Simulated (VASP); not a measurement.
# SrCl2 in VASP: a series of runs

SrCl2 is run at these levels: PBEsol, LDA; tasks: relaxation of cell and atoms.

All numbers are computed with VASP 6.6.1; they aren't measurements. Logs are shortened: lines on timing, memory, paths and dates and some standing lists are left out, and cuts for length are marked.

## 1. The cell of the first run

The cell holds a slab with vacuum, 3 atoms: a = 4.215 Å, b = 4.215 Å, c = 31.153 Å, α = 90.00°, β = 90.00°, γ = 120.00°.

## 2. Relaxation of cell and atoms, PBEsol

INCAR

```
ALGO = Normal
DIPOL = 0.5 0.5 0.289
EDIFF = 1E-6
EDIFFG = -0.005
ENCUT = 600
GGA = PS
IBRION = 2
IDIPOL = 3
ISIF = 3
ISMEAR = -1
LASPH = T
LCHARG = F
LDIPOL = T
LREAL = F
LWAVE = F
NELM = 60
NSW = 80
PREC = Accurate
SIGMA = 0.02
```

KPOINTS

```
k-points
0
Gamma
  6 6 1
```

POSCAR

```
SrCl2
1.0
    4.2145310693      0.0000000000      0.0000000000
   -2.1072655347      3.6498909711      0.0000000000
    0.0000000000      0.0000000000     31.1533909600
Sr Cl
1 2
Direct
    0.3333333333      0.6666666667      0.2888931100
    0.6666666667      0.3333333333      0.3419982228
    0.6666666667      0.3333333333      0.2357879971
```

Potentials or basis: VASP PAW PBE potentials, release 64 (Sr_sv, Cl).

On the command line:

```bash
$ cat potpaw_PBE.64/Sr_sv/POTCAR potpaw_PBE.64/Cl/POTCAR > POTCAR
$ mpirun -np 1 vasp_std > vasp.out
```

OUTCAR:

```text
EDIFF = 1E-6
   EDIFFG = -0.005
   ENCUT = 600
   GGA = PS
   IBRION = 2
   ISIF = 3
   ISMEAR = -1
   LASPH = T
   LREAL = F
   NELM = 60
   NSW = 80
   PREC = Accurate

 ion  position               nearest neighbor table
   1  0.333  0.667  0.289-   2 2.94   2 2.94   2 2.94   3 2.94   3 2.94   3 2.94
   2  0.667  0.333  0.342-   1 2.94   1 2.94   1 2.94
   3  0.667  0.333  0.236-   1 2.94   1 2.94   1 2.94

  LATTYP: Found a hexagonal cell.
 ALAT       =     4.2145310693
 C/A-ratio  =     7.3918997031

  Lattice vectors:

 A1 = (   4.2145310693,   0.0000000000,   0.0000000000)
 A2 = (  -2.1072655347,   3.6498909711,   0.0000000000)
 A3 = (   0.0000000000,   0.0000000000,  31.1533909600)

Analysis of symmetry for initial positions (statically):
=====================================================================
 Subroutine PRICEL returns:
 Original cell was already a primitive cell.

 Routine SETGRP: Setting up the symmetry group for a
 hexagonal supercell.

 Subroutine GETGRP returns: Found 12 space group operations
 (whereof  6 operations were pure point group operations)
 out of a pool of 24 trial point group operations.

The static configuration has the point symmetry C_3v.
 The point group associated with its full space group is D_3h.

Analysis of symmetry for dynamics (positions and initial velocities):
=====================================================================
 Subroutine PRICEL returns:
 Original cell was already a primitive cell.

 Routine SETGRP: Setting up the symmetry group for a
 hexagonal supercell.

 Subroutine GETGRP returns: Found 12 space group operations
 (whereof  6 operations were pure point group operations)
 out of a pool of 24 trial point group operations.

The dynamic configuration has the point symmetry C_3v.
 The point group associated with its full space group is D_3h.

 Subroutine INISYM returns: Found 12 space group operations
 (whereof  6 operations are pure point group operations),
 and found     1 'primitive' translations

----------------------------------------------------------------------------------------

                                     Primitive cell

  volume of cell :     479.2195

  direct lattice vectors                    reciprocal lattice vectors
     4.214531069  0.000000000  0.000000000     0.237274322  0.136990393  0.000000000
    -2.107265535  3.649890971  0.000000000     0.000000000  0.273980787  0.000000000
     0.000000000  0.000000000 31.153390960     0.000000000  0.000000000  0.032099234

  length of vectors
     4.214531069  4.214531069 31.153390960     0.273980787  0.273980787  0.032099234

  position of ions in fractional coordinates (direct lattice)
     0.333333333  0.666666667  0.288893110
     0.666666667  0.333333333  0.341998223
     0.666666667  0.333333333  0.235787997

  ion indices of the primitive-cell ions
   primitive index   ion index
                 1           1
                 2           2
                 3           3

----------------------------------------------------------------------------------------

 KPOINTS: k-points

Automatic generation of k-mesh.
 Grid dimensions read from file:
 generate k-points for:    6    6    1

 Generating k-lattice:

  Cartesian coordinates                     Fractional coordinates (reciprocal lattice)
     0.039545720  0.022831732  0.000000000     0.166666667  0.000000000  0.000000000
     0.000000000  0.045663464  0.000000000     0.000000000  0.166666667  0.000000000
     0.000000000  0.000000000  0.032099234     0.000000000  0.000000000  1.000000000

  Length of vectors
     0.045663464  0.045663464  0.032099234

  Shift w.r.t. Gamma in fractional coordinates (k-lattice)
     0.000000000  0.000000000  0.000000000

 Subroutine IBZKPT returns following result:
 ===========================================

 Found      7 irreducible k-points:

 Following reciprocal coordinates:
            Coordinates               Weight
  0.000000  0.000000  0.000000      1.000000
  0.166667  0.000000  0.000000      6.000000
  0.333333  0.000000  0.000000      6.000000
  0.500000  0.000000  0.000000      3.000000
  0.166667  0.166667  0.000000      6.000000
  0.333333  0.166667  0.000000     12.000000
  0.333333  0.333333  0.000000      2.000000
   k-points           NKPTS =      7   k-points in BZ     NKDIM =      7   number of bands    NBANDS=     16
   number of dos      NEDOS =    301   number of ions     NIONS =      3
   total plane-waves  NPLWV = 324000
   dimension x,y,z NGX =    36 NGY =   36 NGZ =  250
   dimension x,y,z NGXF=    72 NGYF=   72 NGZF=  500
   ions per type =               1   2
   NGX,Y,Z   is equivalent  to a cutoff of  14.20, 14.20, 13.34 a.u.
   NGXF,Y,Z  is equivalent  to a cutoff of  28.40, 28.40, 26.68 a.u.
 SYSTEM =  unknown system
   PREC   = accura    normal or accurate (medium, high low for compatibility)
   ISTART =      0    job   : 0-new  1-cont  2-samecut
   ICHARG =      2    charge: 1-file 2-atom 10-const
   ISPIN  =      1    spin polarized calculation?
   LNONCOLLINEAR =      F non collinear calculations
   LSORBIT =      F    spin-orbit coupling
   LASPH  =      T    aspherical Exc in radial PAW
   ENCUT  =  600.0 eV  44.10 Ry    6.64 a.u.   8.42  8.42 62.22*2*pi/ulx,y,z
   NELM   =     60;   NELMIN=  2; NELMDL= -5     # of ELM steps
   EDIFF  = 0.1E-05   stopping-criterion for ELM
   LREAL  =      F    real-space projection
   EDIFFG = -.5E-02   stopping-criterion for IOM
   NSW    =     80    number of steps for IOM
   IBRION =      2    ionic relax: 0-MD 1-quasi-New 2-CG
   NFREE  =      1    steps in history (QN), initial steepest desc. (CG)
   ISIF   =      3    stress and relaxation
   ISYM   =      2    0-nonsym 1-usesym 2-fastsym
   POTIM  = 0.5000    time-step for ionic-motion
   TEBEG  =    0.0;   TEEND  =   0.0 temperature during run
   PSTRESS=    0.0 pullay stress
   NELECT =      24.0000    total number of electrons
   NUPDOWN=      -1.0000    fix difference up-down
   EMIN   =  10.00;   EMAX   =-10.00  energy-range for DOS
   EFERMI =   0.00;   METHOD = LEGACY
   ISMEAR =    -1;   SIGMA  =   0.02  broadening in eV -4-tet -1-fermi 0-gaus
   EFERMI_NEDOS =   21; number of points for ismear=-14 and -15
   IALGO  =     38    algorithm
   IMIX   =      4    mixing-type and parameters
     AMIX     =   0.40;   BMIX     =  1.00
     AMIX_MAG =   1.60;   BMIX_MAG =  1.00
  volume/ion in A,a.u.               =     159.74      1077.98
  Fermi-wavevector in a.u.,A,eV,Ry     =   0.603440  1.140335  4.954415  0.364139
  Thomas-Fermi vector in A             =   1.656421
   LORBIT       =      0    0 simple, 1 ext, 2 COOP (PROOUT), +10 PAW based schemes
   GGA     = PS    functional components
   LHFCALC =     F    Hartree Fock is set to
   AEXX    =    0.0000 exact exchange contribution
   IVDW    =     0    specifies the selected vdW correction
   LEPSILON=     F    determine dielectric tensor
   LRPA    =     F    only Hartree local field effects (RPA)
 conjugate gradient relaxation of ions
 non-spin polarized calculation
  energy-cutoff  :      600.00
  volume of cell :      479.22
 maximum number of plane-waves:     16151
 NGX is ok and might be reduce to    36
   NGX = 17   NGY = 17   NGZ =125

 dipolmoment           0.000000      0.000000     -0.000001 electrons x Angstroem

--------------------------------------- Ionic step        1  -------------------------------------------

 number of electron      24.0000000 magnetization

 Free energy of the ion-electron system (eV)
  ---------------------------------------------------
  ext. energy  EPLUGINS =         0.00000000
  ---------------------------------------------------
  free energy    TOTEN  =       -12.65646107 eV

  energy without entropy =      -12.65646107  energy(sigma->0) =      -12.65646107

------------------------ aborting loop because EDIFF is reached ----------------------------------------

  FORCE on cell =-STRESS in cart. coord.  units (eV):
  Direction    XX          YY          ZZ          XY          YZ          ZX
  --------------------------------------------------------------------------------------
  -------------------------------------------------------------------------------------
  Total       -0.7491864     -0.7491864     -0.6085013      0.0000000      0.0000000      0.0000000
  in kB       -2.5047593     -2.5047593     -2.0344059      0.0000000      0.0000000      0.0000000
  external PRESSURE =      -2.3479748 kB  Pullay stress =       0.0000000 kB

 VOLUME and BASIS-vectors are now :
 -----------------------------------------------------------------------------
  energy-cutoff  :      600.00
  volume of cell :      479.22
      direct lattice vectors                 reciprocal lattice vectors
     4.214531069  0.000000000  0.000000000     0.237274322  0.136990393  0.000000000
    -2.107265535  3.649890971  0.000000000     0.000000000  0.273980787  0.000000000
     0.000000000  0.000000000 31.153390960     0.000000000  0.000000000  0.032099234
[... 122 lines left out ...]
  FREE ENERGIE OF THE ION-ELECTRON SYSTEM (eV)
  ---------------------------------------------------
  free  energy   TOTEN  =       -12.6710595612 eV

  energy  without entropy=      -12.6710595612  energy(sigma->0) =      -12.67105956

--------------------------------------- Ionic step        5  -------------------------------------------

 number of electron      23.9999999 magnetization

 dipolmoment          -0.000000     -0.000000     -0.000001 electrons x Angstroem

 Free energy of the ion-electron system (eV)
  ---------------------------------------------------
  ext. energy  EPLUGINS =         0.00000000
  ---------------------------------------------------
  free energy    TOTEN  =       -12.67132642 eV

  energy without entropy =      -12.67132642  energy(sigma->0) =      -12.67132642

 E-fermi :  -6.1259     XC(G=0):  -1.8819

 val. band max:       -6.6451467889   @ k =   0.1667   0.0000   0.0000
 cond. band min:      -1.7252592367   @ k =   0.5000   0.0000   0.0000
 fundamental gap:      4.9198875522
 Fermi energy:        -6.1259164483

 k-point     1 :       0.0000    0.0000    0.0000
  band No.  band energies     occupation
      1     -39.3017      2.00000
      2     -21.6055      2.00000
      3     -21.2997      2.00000
      4     -21.2997      2.00000
      5     -19.3833      2.00000
      6     -18.6787      2.00000
[... 8 lines left out ...]
     15       0.2578      0.00000
     16       0.2578      0.00000
[... 96 lines left out ...]
 k-point     7 :       0.3333    0.3333    0.0000
  band No.  band energies     occupation
      1     -39.2810      2.00000
      2     -21.7878      2.00000
      3     -21.4710      2.00000
      4     -21.3071      2.00000
      5     -19.0069      2.00000
      6     -18.7971      2.00000
[... 8 lines left out ...]
     15       1.6839      0.00000
     16       1.8734      0.00000

------------------------ aborting loop because EDIFF is reached ----------------------------------------

 vacuum level on the upper side and lower side of the slab       (xc-potential included)        -0.072        -0.079

  FORCE on cell =-STRESS in cart. coord.  units (eV):
  Direction    XX          YY          ZZ          XY          YZ          ZX
  --------------------------------------------------------------------------------------
  -------------------------------------------------------------------------------------
  Total        0.0077890      0.0077890     -0.0113212     -0.0000000      0.0000000     -0.0000000
  in kB        0.0270549      0.0270549     -0.0393237     -0.0000000      0.0000000     -0.0000000
  external PRESSURE =       0.0049287 kB  Pullay stress =       0.0000000 kB

 VOLUME and BASIS-vectors are now :
 -----------------------------------------------------------------------------
  energy-cutoff  :      600.00
  volume of cell :      461.26
      direct lattice vectors                 reciprocal lattice vectors
     4.145911457  0.000000000  0.000000000     0.241201485  0.139257742 -0.000000000
    -2.072955729  3.590464644 -0.000000000    -0.000000000  0.278515485 -0.000000000
     0.000000000  0.000000000 30.986835063    -0.000000000  0.000000000  0.032271770

 POSITION                                       TOTAL-FORCE (eV/Angst)
 -----------------------------------------------------------------------------------
     -0.00000      2.39364      8.95188         0.000000     -0.000000     -0.000000
      2.07296      1.19682     10.59325        -0.000000      0.000000     -0.002028
      2.07296      1.19682      7.31052        -0.000000      0.000000      0.002028
 -----------------------------------------------------------------------------------
    total drift:                               -0.000000      0.000000      0.000009

  FREE ENERGIE OF THE ION-ELECTRON SYSTEM (eV)
  ---------------------------------------------------
  free  energy   TOTEN  =       -12.6713264163 eV

  energy  without entropy=      -12.6713264163  energy(sigma->0) =      -12.67132642

 reached required accuracy - stopping structural energy minimisation

 vacuum level on the upper side and lower side of the slab         1.459         1.459
```

It took 5.4 min on 1 thread of Intel Xeon 6975P-C (Granite Rapids), shared host; peak memory 0.73 GiB.

Results:

| Quantity | Value |
| --- | --- |
| Free energy | -12.6713 eV |
| Relaxed cell | a = 4.146 Å, b = 4.146 Å, c = 30.987 Å, α = 90.00°, β = 90.00°, γ = 120.00° |
| Space group after relaxing (to 0.05 Å) | P-6m2 (No. 187) |
| Energy gained by relaxing | 5.0 meV/atom |
| Ionic steps | 5 |
| Band gap on the k mesh | 4.92 eV, indirect (least direct gap 4.95 eV) |

Forces in eV/Å, atoms in the order of the input:
```
Sr   0.000  0.000  0.000
Cl   0.000  0.000 -0.002
Cl   0.000  0.000  0.002
```

The path:
| step | energy change (eV) | largest force (eV/Å) | pressure (GPa) | volume (Å³) |
| --- | --- | --- | --- | --- |
| 1 | 0.0000 | 0.1822 | -0.23 | 479.22 |
| 2 | -0.0140 | 0.0440 | -0.01 | 463.17 |
| 3 | -0.0140 | 0.0456 | -0.01 | 463.06 |
| 4 | -0.0146 | 0.0239 | 0.00 | 462.27 |
| 5 | -0.0149 | 0.0020 | 0.00 | 461.26 |

Final structure:
```cif
data_structure
_symmetry_space_group_name_H-M 'P 1'
_symmetry_Int_Tables_number 1
_cell_length_a 4.1459
_cell_length_b 4.1459
_cell_length_c 30.9868
_cell_angle_alpha 90.000
_cell_angle_beta 90.000
_cell_angle_gamma 120.000
_cell_volume 461.26
loop_
_atom_site_label
_atom_site_type_symbol
_atom_site_fract_x
_atom_site_fract_y
_atom_site_fract_z
_atom_site_occupancy
Sr1 Sr 0.33333 0.66667 0.28889 1
Cl1 Cl 0.66667 0.33333 0.34186 1
Cl2 Cl 0.66667 0.33333 0.23592 1
```

Levels at points of the mesh, in eV from the valence-band top:
```tsv
k point	band 9	band 10	band 11	band 12	band 13	band 14	band 15	band 16
(0.00, 0.00, 0.00)	-0.79	-0.51	-0.51	-0.03	5.00	6.50	6.90	6.90
(0.50, 0.00, 0.00)	-1.20	-0.87	-0.66	-0.03	4.92	7.30	7.98	8.58
```

Caveat: the PAW data sets were made with another functional, which shifts forces and pressure a little.

## 3. Relaxation of cell and atoms, LDA

INCAR

```
ALGO = Normal
DIPOL = 0.5 0.5 0.289
EDIFF = 1E-6
EDIFFG = -0.005
ENCUT = 600
IBRION = 2
IDIPOL = 3
ISIF = 3
ISMEAR = -1
LASPH = True
LCHARG = False
LDIPOL = True
LREAL = False
LWAVE = False
NELM = 60
NSW = 80
PREC = Accurate
SIGMA = 0.02
```

KPOINTS is that of step 2.

POSCAR is that of step 2.

Potentials or basis: VASP PAW LDA potentials, release 64 (Sr_sv, Cl).

On the command line:

```bash
$ cat potpaw_LDA.64/Sr_sv/POTCAR potpaw_LDA.64/Cl/POTCAR > POTCAR
$ mpirun -np 1 vasp_std > vasp.out
```

Run time: 5.6 min. Hardware: 1 thread of Intel Xeon 6975P-C (Granite Rapids), shared host; peak memory 0.54 GiB.

The run converged. Its results:

```yaml
Free_energy: -13.2316 eV
Relaxed_cell: a = 4.074 Å, b = 4.074 Å, c = 30.853 Å, α = 90.00°, β = 90.00°, γ = 120.00°
Space_group_after_relaxing_to_0.05_Å: P-6m2 (No. 187)
Energy_gained_by_relaxing: 21.5 meV/atom
Ionic_steps: 5
Band_gap_on_the_k_mesh: 4.78 eV, indirect (least direct gap 4.83 eV)
```

Forces in eV/Å, atoms in the order of the input:
```
Sr   0.000  0.000  0.000
Cl   0.000  0.000  0.002
Cl   0.000  0.000 -0.002
```

The path:
```tsv
step	energy change (eV)	largest force (eV/Å)	pressure (GPa)	volume (Å³)
1	0.0000	0.3664	-0.49	479.22
2	-0.0603	0.1129	0.00	446.26
3	-0.0603	0.1043	-0.01	446.76
4	-0.0634	0.0550	0.00	445.17
5	-0.0646	0.0023	0.00	443.39
```

Final structure:
```xyz
3
Lattice="4.0736 0.0000 0.0000 -2.0368 3.5278 0.0000 0.0000 0.0000 30.8535" Properties=species:S:1:pos:R:3 pbc="T T T"
Sr    0.0000    2.3519    8.9134
Cl    2.0368    1.1759   10.5438
Cl    2.0368    1.1759    7.2829
```

Levels at points of the mesh, in eV from the valence-band top:
```
           k point  band 8  band 9  band 10  band 11  band 12  band 13  band 14  band 15  band 16
(0.00, 0.00, 0.00)   -0.77   -0.77    -0.49    -0.49    -0.05     4.96     6.42     6.92     6.92
(0.50, 0.00, 0.00)   -1.34   -1.26    -0.89    -0.62    -0.05     4.78     7.30     8.05     8.69
```

Refining the calculation:

A setting needs another look in one of the VASP runs behind these results (SrCl2, LDA, 6×6×1 mesh). ISIF = 3 relaxes the whole cell, including the vector across the vacuum. That length has no physical value to relax to, so the relaxed volume means nothing, and if the vacuum shrinks the periodic images begin to interact. Only the in-plane vectors should relax.

The run was repeated with this line in the INCAR, all else as before:

```
LATTICE_CONSTRAINTS = .TRUE. .TRUE. .FALSE.
```

|  | first run | second run |
| --- | --- | --- |
| length of the vector across the vacuum (Å) | 30.853 | 31.153 |
| relaxed length of the first cell vector (Å) | 4.074 | 4.072 |
| relaxed length of the second cell vector (Å) | 4.074 | 4.072 |
| gap on the k mesh (eV) | 4.78 | 4.78 |

The first run's third vector and volume are artefacts of the relaxation. The in-plane vectors agree to 0.002 Å, so those stand.

Both runs used VASP 6.6.1, the later one in a build with local bug fixes that don't change this comparison. The second took 274 s on one core of an Intel Xeon 6975P-C, on a shared host.
